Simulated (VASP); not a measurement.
# Te3P in VASP: further runs

Te3P is run at these levels: PBE; tasks: single point, relaxation of cell and atoms.

All numbers are computed with VASP 6.6.1; they aren't measurements. Logs are shortened: lines on timing, memory, paths and dates and some standing lists are left out, and cuts for length are marked.

**1. The cell of the first run**

Symmetry: Pm-3m, No. 221, cubic system. Conventional cell: a = 4.642 Å, b = 4.642 Å, c = 4.642 Å, α = 90.00°, β = 90.00°, γ = 90.00°. Within 4.3 Å of Te (site symmetry 4/mmm) lie 8 Te at 3.28 Å and 4 P at 3.28 Å. Within 4.3 Å of P (site symmetry m-3m) lie 12 Te at 3.28 Å.

**2. Single point, PBE**

INCAR

```
ALGO     = Normal         # electronic algorithm
EDIFF    = 1E-7           # SCF threshold, eV
ENCUT    = 520            # plane-wave cutoff, eV
GGA      = PE             # functional
ISIF     = 2              # what is computed and relaxed
ISMEAR   = 0              # smearing method
LASPH    = True           # aspherical terms in the spheres
LCHARG   = False          # write CHGCAR
LREAL    = False          # projectors in reciprocal space
LWAVE    = False          # write WAVECAR
NBANDS   = 20             # bands
NELM     = 60             # most SCF steps
PREC     = Accurate       # precision mode
SIGMA    = 0.1            # smearing width, eV
```

KPOINTS

```
k-points
0
Gamma
  10 10 10
```

POSCAR

```
Te3P
1.0
    4.6423882240      0.0000000000      0.0000000000
    0.0000000000      4.6423882240      0.0000000000
    0.0000000000      0.0000000000      4.6423882240
Te P
3 1
Direct
    0.0000000000      0.5000000000      0.5000000000
    0.5000000000      0.0000000000      0.5000000000
    0.5000000000      0.5000000000      0.0000000000
    0.0000000000      0.0000000000      0.0000000000
```

Potentials or basis: VASP PAW PBE potentials, release 64 (Te, P).

Launch:

```console
$ cat potpaw_PBE.64/Te/POTCAR potpaw_PBE.64/P/POTCAR > POTCAR
$ mpirun -np 1 vasp_std > vasp.out
```

OUTCAR:

```text
EDIFF = 1E-7
   ENCUT = 520
   GGA = PE
   ISIF = 2
   ISMEAR = 0
   LASPH = True
   LREAL = False
   NELM = 60
   PREC = Accurate

 ion  position               nearest neighbor table
   1  0.000  0.500  0.500-   2 3.28   3 3.28   4 3.28   3 3.28   4 3.28   2 3.28   4 3.28   4 3.28
                             2 3.28   3 3.28   3 3.28   2 3.28
   2  0.500  0.000  0.500-   1 3.28   3 3.28   4 3.28   3 3.28   4 3.28   1 3.28   3 3.28   3 3.28
                             1 3.28   4 3.28   4 3.28   1 3.28
   3  0.500  0.500  0.000-   1 3.28   2 3.28   4 3.28   1 3.28   2 3.28   2 3.28   4 3.28   2 3.28
                             1 3.28   4 3.28   1 3.28   4 3.28
   4  0.000  0.000  0.000-   1 3.28   2 3.28   3 3.28   1 3.28   2 3.28   1 3.28   3 3.28   1 3.28
                             2 3.28   3 3.28   2 3.28   3 3.28

  LATTYP: Found a simple cubic cell.
 ALAT       =     4.6423882240

  Lattice vectors:

 A1 = (   4.6423882240,   0.0000000000,   0.0000000000)
 A2 = (   0.0000000000,   4.6423882240,   0.0000000000)
 A3 = (   0.0000000000,   0.0000000000,   4.6423882240)

Analysis of symmetry for initial positions (statically):
=====================================================================
 Subroutine PRICEL returns:
 Original cell was already a primitive cell.

 Routine SETGRP: Setting up the symmetry group for a
 simple cubic supercell.

 Subroutine GETGRP returns: Found 48 space group operations
 (whereof 48 operations were pure point group operations)
 out of a pool of 48 trial point group operations.

The static configuration has the point symmetry O_h .

Analysis of symmetry for dynamics (positions and initial velocities):
=====================================================================
 Subroutine PRICEL returns:
 Original cell was already a primitive cell.

 Routine SETGRP: Setting up the symmetry group for a
 simple cubic supercell.

 Subroutine GETGRP returns: Found 48 space group operations
 (whereof 48 operations were pure point group operations)
 out of a pool of 48 trial point group operations.

The dynamic configuration has the point symmetry O_h .

 Subroutine INISYM returns: Found 48 space group operations
 (whereof 48 operations are pure point group operations),
 and found     1 'primitive' translations

----------------------------------------------------------------------------------------
[... 96 lines left out ...]
   NELM   =     60;   NELMIN=  2; NELMDL= -5     # of ELM steps
   EDIFF  = 0.1E-06   stopping-criterion for ELM
   LREAL  =      F    real-space projection
   EDIFFG = 0.1E-05   stopping-criterion for IOM
   NSW    =      0    number of steps for IOM
   IBRION =     -1    ionic relax: 0-MD 1-quasi-New 2-CG
   NFREE  =      0    steps in history (QN), initial steepest desc. (CG)
   ISIF   =      2    stress and relaxation
   ISYM   =      2    0-nonsym 1-usesym 2-fastsym
   POTIM  = 0.5000    time-step for ionic-motion
   TEBEG  =    0.0;   TEEND  =   0.0 temperature during run
   PSTRESS=    0.0 pullay stress
   NELECT =      23.0000    total number of electrons
   NUPDOWN=      -1.0000    fix difference up-down
   EMIN   =  10.00;   EMAX   =-10.00  energy-range for DOS
   EFERMI =   0.00;   METHOD = LEGACY
   ISMEAR =     0;   SIGMA  =   0.10  broadening in eV -4-tet -1-fermi 0-gaus
   EFERMI_NEDOS =   21; number of points for ismear=-14 and -15
   IALGO  =     38    algorithm
   IMIX   =      4    mixing-type and parameters
     AMIX     =   0.40;   BMIX     =  1.00
     AMIX_MAG =   1.60;   BMIX_MAG =  1.00
  volume/ion in A,a.u.               =      25.01       168.80
  Fermi-wavevector in a.u.,A,eV,Ry     =   1.002865  1.895141 13.683910  1.005739
  Thomas-Fermi vector in A             =   2.135380
   LORBIT       =      0    0 simple, 1 ext, 2 COOP (PROOUT), +10 PAW based schemes
   GGA     = PE    functional components
   LHFCALC =     F    Hartree Fock is set to
   AEXX    =    0.0000 exact exchange contribution
   IVDW    =     0    specifies the selected vdW correction
   LEPSILON=     F    determine dielectric tensor
   LRPA    =     F    only Hartree local field effects (RPA)
 non-spin polarized calculation
 Gauss-broadening in eV      SIGMA  =   0.10
  energy-cutoff  :      520.00
  volume of cell :      100.05
 maximum number of plane-waves:      2730
 NGX is ok and might be reduce to    36
   NGX = 17   NGY = 17   NGZ = 17

 number of electron      22.9999999 magnetization

 Free energy of the ion-electron system (eV)
  ---------------------------------------------------
  ext. energy  EPLUGINS =         0.00000000
  ---------------------------------------------------
  free energy    TOTEN  =       -12.06039916 eV

  energy without entropy =      -12.03929298  energy(sigma->0) =      -12.04984607

 E-fermi :   8.1251     XC(G=0): -10.3244

 val. band max:        8.1213946778   @ k =   0.2000   0.2000   0.1000
 cond. band min:       8.1509380401   @ k =   0.3000   0.0000   0.0000
 fundamental gap:      0.0295433623
 Fermi energy:         8.1250685252

 k-point     1 :       0.0000    0.0000    0.0000
  band No.  band energies     occupation
      1      -6.1631      2.00000
      2      -1.6292      2.00000
      3      -1.6292      2.00000
      4      -0.5659      2.00000
      5       2.5900      2.00000
      6       2.5900      2.00000
[... 541 lines left out ...]
     19      14.2795      0.00000
     20      14.3510      0.00000

 [... further k-points ...]

------------------------ aborting loop because EDIFF is reached ----------------------------------------

  FORCE on cell =-STRESS in cart. coord.  units (eV):
  Direction    XX          YY          ZZ          XY          YZ          ZX
  --------------------------------------------------------------------------------------
  -------------------------------------------------------------------------------------
  Total       -0.0709961     -0.0709961     -0.0709961      0.0000000     -0.0000000      0.0000000
  in kB       -1.1368960     -1.1368960     -1.1368960      0.0000000     -0.0000000      0.0000000
  external PRESSURE =      -1.1368960 kB  Pullay stress =       0.0000000 kB

 VOLUME and BASIS-vectors are now :
 -----------------------------------------------------------------------------
  energy-cutoff  :      520.00
  volume of cell :      100.05
      direct lattice vectors                 reciprocal lattice vectors
     4.642388224  0.000000000  0.000000000     0.215406371  0.000000000  0.000000000
     0.000000000  4.642388224  0.000000000     0.000000000  0.215406371  0.000000000
     0.000000000  0.000000000  4.642388224     0.000000000  0.000000000  0.215406371

 POSITION                                       TOTAL-FORCE (eV/Angst)
 -----------------------------------------------------------------------------------
      0.00000      2.32119      2.32119         0.000000      0.000000      0.000000
      2.32119      0.00000      2.32119         0.000000      0.000000      0.000000
      2.32119      2.32119      0.00000         0.000000      0.000000      0.000000
      0.00000      0.00000      0.00000         0.000000      0.000000      0.000000
 -----------------------------------------------------------------------------------
    total drift:                               -0.000000      0.000000      0.000000

  FREE ENERGIE OF THE ION-ELECTRON SYSTEM (eV)
  ---------------------------------------------------
  free  energy   TOTEN  =       -12.0603991573 eV

  energy  without entropy=      -12.0392929790  energy(sigma->0) =      -12.04984607
```

Wall time 89 s (1 thread of Intel Xeon 8259CL, shared host); peak memory 0.26 GiB.

What came out:

- Free energy: -12.0604 eV
- Pressure: -0.1 GPa
- Band gap on the k mesh: zero (an odd number of electrons rules out a gap without spin polarisation)

Caveat: spin-orbit coupling is left out, which moves the levels of the heavy elements.

**3. Relaxation of cell and atoms, PBE**

This run uses another cell than the first one, of 27.70 Å³/atom.

INCAR

```
SYSTEM = Te3P
PREC = Accurate ; ENCUT = 600
EDIFF = 1E-6 ; ISMEAR = 0
SIGMA = 0.1 ; LREAL = .False.
LASPH = .True. ; NELM = 60
ALGO = Normal ; ISIF = 3
LWAVE = .False. ; LCHARG = .False.
GGA = PE ; IBRION = 2
NSW = 90 ; EDIFFG = -0.04
```

KPOINTS

```
Automatic mesh
0
Gamma
  4 4 4
  0 0 0
```

POSCAR

```
Te3P
1.0
    4.8198241411      0.0000000000      0.0000000000
    0.0000000000      4.8198241411      0.0000000000
    0.0000000000      0.0000000000      4.7702830761
Te P
3 1
Direct
    0.0000000000      0.5000000000      0.5000000000
    0.5000000000      0.0000000000      0.5000000000
    0.5000000000      0.5000000000      0.0000000000
    0.0000000000      0.0000000000      0.0000000000
```

Potentials or basis: VASP PAW PBE potentials, release 64 (Te, P).

Launch:

```console
$ cat potpaw_PBE.64/Te/POTCAR potpaw_PBE.64/P/POTCAR > POTCAR
$ mpirun -np 1 vasp_std > vasp.out
```

OUTCAR:

```text
SYSTEM = Te3P
   PREC = Accurate
   ENCUT = 600
   EDIFF = 1E-6
   ISMEAR = 0
   LREAL = .False.
   LASPH = .True.
   NELM = 60
   ISIF = 3
   GGA = PE
   IBRION = 2
   NSW = 90
   EDIFFG = -0.04

 ion  position               nearest neighbor table
   1  0.000  0.500  0.500-   3 3.39   3 3.39   3 3.39   3 3.39   2 3.41   2 3.41   2 3.41   2 3.41

   2  0.500  0.000  0.500-   3 3.39   3 3.39   3 3.39   3 3.39   1 3.41   1 3.41   1 3.41   1 3.41

   3  0.500  0.500  0.000-   1 3.39   2 3.39   1 3.39   2 3.39   2 3.39   2 3.39   1 3.39   1 3.39

   4  0.000  0.000  0.000-

  LATTYP: Found a simple tetragonal cell.
 ALAT       =     4.8198241411
 C/A-ratio  =     0.9897213957

  Lattice vectors:

 A1 = (   4.8198241411,   0.0000000000,   0.0000000000)
 A2 = (   0.0000000000,   4.8198241411,   0.0000000000)
 A3 = (   0.0000000000,   0.0000000000,   4.7702830761)

Analysis of symmetry for initial positions (statically):
[... 935 lines left out ...]
      6       2.7809      2.00000
      7       2.7809      2.00000
      8       4.4478      2.00000
      9      10.2481      1.65413
     10      10.3885      0.29656
     11      10.3885      0.29656
     12      11.0129      0.00000
     13      11.1323      0.00000
     14      11.1323      0.00000
     15      11.1358      0.00000

[... ionic steps 4 to 19 ...]

--------------------------------------- Ionic step       20  -------------------------------------------

 number of electron      23.0000000 magnetization

------------------------ aborting loop because EDIFF is reached ----------------------------------------
[... 71 lines left out ...]
--------------------------------------- Ionic step       22  -------------------------------------------

 number of electron      22.9999997 magnetization

 Free energy of the ion-electron system (eV)
  ---------------------------------------------------
  ext. energy  EPLUGINS =         0.00000000
  ---------------------------------------------------
  free energy    TOTEN  =       -12.62093811 eV

  energy without entropy =      -12.61272542  energy(sigma->0) =      -12.61683177

 E-fermi :   7.9373     XC(G=0): -10.2463

 val. band max:        7.9276054600   @ k =   0.5000   0.0000   0.0000
 cond. band min:       7.9604206430   @ k =   0.5000   0.0000   0.0000
 fundamental gap:      0.0328151830
 Fermi energy:         7.9373282780
[... 353 lines left out ...]
  FREE ENERGIE OF THE ION-ELECTRON SYSTEM (eV)
  ---------------------------------------------------
  free  energy   TOTEN  =       -12.6209381116 eV

  energy  without entropy=      -12.6127254191  energy(sigma->0) =      -12.61683177

 reached required accuracy - stopping structural energy minimisation
```

OSZICAR:

```text
N       E                     dE             d eps       ncg     rms          rms(c)
DAV:   1     0.107221096211E+03    0.10722E+03   -0.94323E+03   540   0.136E+03
DAV:   2    -0.520365248322E+01   -0.11242E+03   -0.11109E+03   758   0.185E+02
DAV:   3    -0.117738420612E+02   -0.65702E+01   -0.64341E+01   610   0.490E+01
[... 259 lines left out ...]
DAV:   3    -0.126210521215E+02    0.24295E-03   -0.21622E-04   575   0.800E-02    0.429E-02
DAV:   4    -0.126209403842E+02    0.11174E-03   -0.21087E-04   554   0.716E-02    0.791E-02
DAV:   5    -0.126209392417E+02    0.11425E-05   -0.76790E-06   570   0.164E-02    0.656E-02
DAV:   6    -0.126209380272E+02    0.12144E-05   -0.11564E-06   298   0.619E-03    0.317E-03
DAV:   7    -0.126209381116E+02   -0.84354E-07   -0.57984E-07   284   0.420E-03
  22 F= -.12620938E+02 E0= -.12616832E+02  d E =-.207611E+00
```

Run time: 12 min. Hardware: 1 thread of Intel Xeon 8259CL, shared host; peak memory 0.27 GiB.

Results:

- Free energy: -12.6209 eV
- Relaxed volume: 25.34 Å³/atom
- Relaxed cell: a = 5.525 Å, b = 5.525 Å, c = 3.321 Å, α = 90.00°, β = 90.00°, γ = 90.00°
- Space group after relaxing (to 0.1 Å): P4/mmm (No. 123)
- Pressure after relaxing: 0.0 GPa

Final structure:
```yaml
crystal:
  lattice:
    - [5.52478, 0.00000, 0.00000]
    - [0.00000, 5.52478, 0.00000]
    - [0.00000, 0.00000, 3.32120]
  atoms:
    - { symbol: Te, position: [0.00000, 0.50000, 0.50000] }
    - { symbol: Te, position: [0.50000, 0.00000, 0.50000] }
    - { symbol: Te, position: [0.50000, 0.50000, 0.00000] }
    - { symbol: P, position: [0.00000, 0.00000, 0.00000] }
```

Caveat: the highest band isn't always empty, so the run may have too few bands; a cell axis changed by over 15 % at a fixed basis, so the end point is rough; spin-orbit coupling is left out, which moves the levels of the heavy elements.

**4. Relaxation of cell and atoms, PBE**

This run uses another cell than the first one, of 24.79 Å³/atom.

INCAR

```
PREC = Accurate
ENCUT = 600
EDIFF = 1E-7
ISMEAR = 0
SIGMA = 0.1
LREAL = F
LASPH = T
NELM = 80
ALGO = Normal
ISIF = 3
LWAVE = F
LCHARG = F
GGA = PE
IBRION = 2
NSW = 100
EDIFFG = -0.01
```

KPOINTS

```
Automatic mesh
0
Gamma
  10 10 10
```

POSCAR

```
Te3P
1.0
    4.6288404673      0.0000000000      0.0000000000
    0.0000000000      4.6288404673      0.0000000000
    0.0000000000      0.0000000000      4.6288404673
Te P
3 1
Direct
    0.0000000000      0.5000000000      0.5000000000
    0.5000000000      0.0000000000      0.5000000000
    0.5000000000      0.5000000000      0.0000000000
    0.0000000000      0.0000000000      0.0000000000
```

Launch:

```console
$ cat potpaw_PBE.64/Te/POTCAR potpaw_PBE.64/P/POTCAR > POTCAR
$ mpirun -np 1 vasp_std > vasp.out
```

Run time: 4 min. Hardware: 1 thread of Intel Xeon 8259CL, shared host; peak memory 0.31 GiB.

The run converged. Its results:

- Free energy: -12.0606 eV
- Relaxed volume: 24.96 Å³/atom
- Relaxed cell: a = 4.639 Å, b = 4.639 Å, c = 4.639 Å, α = 90.00°, β = 90.00°, γ = 90.00°
- Space group after relaxing (to 0.1 Å): Pm-3m (No. 221)
- Energy gained by relaxing: 0.2 meV/atom
- Ionic steps: 3
- Pressure after relaxing: 0.0 GPa
- Band gap on the k mesh: zero (an odd number of electrons rules out a gap without spin polarisation)

The path:
| step | energy change (eV) | largest force (eV/Å) | pressure (GPa) | volume (Å³) |
| --- | --- | --- | --- | --- |
| 1 | 0.0000 | 0.0000 | 0.43 | 99.18 |
| 2 | -0.0008 | 0.0000 | -0.16 | 100.13 |
| 3 | -0.0009 | 0.0000 | 0.00 | 99.86 |

Final structure:
```
CELL_PARAMETERS angstrom
4.63940 0.00000 0.00000
0.00000 4.63940 0.00000
0.00000 0.00000 4.63940
ATOMIC_POSITIONS crystal
Te 0.00000 0.50000 0.50000
Te 0.50000 0.00000 0.50000
Te 0.50000 0.50000 0.00000
P 0.00000 0.00000 0.00000
```

Levels at points of the mesh, in eV from the Fermi level:
| k point | band 8 | band 9 | band 10 | band 11 | band 12 | band 13 | band 14 | band 15 |
| --- | --- | --- | --- | --- | --- | --- | --- | --- |
| (0.00, 0.00, 0.00) | -0.55 | -0.55 | -0.55 | -0.53 | -0.53 | -0.53 | 3.55 | 3.59 |
| (0.50, 0.00, 0.00) | -3.52 | -2.14 | -2.14 | -0.73 | -0.42 | 0.97 | 0.97 | 1.00 |
| (0.50, 0.50, 0.00) | -3.18 | -2.51 | -2.27 | -2.27 | -1.62 | 1.91 | 1.91 | 2.02 |
| (0.50, 0.50, 0.50) | -6.16 | 1.94 | 1.94 | 1.94 | 2.20 | 2.20 | 2.49 | 2.49 |

Caveat: spin-orbit coupling is left out, which moves the levels of the heavy elements.

**5. The runs side by side**

| task | cell | k mesh | cutoff (eV) | gap on the mesh (eV) | pressure (GPa) | relaxed volume (Å³/atom) |
| --- | --- | --- | --- | --- | --- | --- |
| single point | a = 4.642 Å, 4 atoms | 10 × 10 × 10 | 520 | none | -0.1 | - |
| relaxation of cell and atoms | relaxed from a = 4.820, b = 4.820, c = 4.770 Å, 4 atoms | 4 × 4 × 4 | 600 | - | 0.0 | 25.34 |
| relaxation of cell and atoms | relaxed from a = 4.629 Å, 4 atoms | 10 × 10 × 10 | 600 | none | 0.0 | 24.96 |

Alike in all rows: level PBE; potentials or basis VASP PAW PBE potentials, release 64 (Te, P); no spin polarisation; smearing gaussian 0.1 eV.

Caveats: spin-orbit coupling is left out, which moves the levels of the heavy elements; the highest band isn't always empty, so the run may have too few bands (at least some runs); a cell axis changed by over 15 % at a fixed basis, so the end point is rough (at least some runs).

Absolute energies hang on the potentials; compare differences alone.

The gap in the log of VASP goes by the Fermi energy; the results here count the filled bands.

A closer look at the VASP input:

The output of one of the VASP runs behind these results (Te3P, PBE, 4×4×4 mesh) holds a warning:

```
Your highest band is occupied at some k-points! Unless you are
performing a calculation for an insulator or semiconductor, without
unoccupied bands, you have included TOO FEW BANDS!! Please increase
the parameter NBANDS in file INCAR to ensure that the highest band
is unoccupied at all k-points. It is always recommended to include
a few unoccupied bands to accelerate the convergence of
molecular-dynamics runs (even for insulators or semiconductors),
since the presence of unoccupied bands improves wavefunction
prediction and helps to suppress 'band-crossings'.
```

With 15 bands the highest one wasn't always empty. A run without an empty band can't tell whether further states should be occupied, and if they should, its results are off.

The run was repeated with this line in the INCAR, all else as before:

```
NBANDS = 21
```

The warning no longer appears.

|  | first run | second run |
| --- | --- | --- |
| energy per atom, σ → 0 (eV) | -3.1542 | -3.1576 |
| relaxed volume per atom (Å³) | 25.34 | 25.34 |
| relaxed length of the first cell vector (Å) | 5.525 | 5.522 |
| relaxed length of the third cell vector (Å) | 3.321 | 3.324 |

With the change the energy per atom falls by 0.0034 eV. As far as this setting goes, the second run's values are the better ones. But the second run ends far from its input cell, whose plane waves it kept, so it should be relaxed again from there. The other settings and the input cell are as before, and weren't tested.

Both runs used VASP 6.6.1, the later one in a build with local bug fixes that don't change this comparison. The second took 11 min on one core of an Intel Xeon Platinum 8375C, on a shared host.
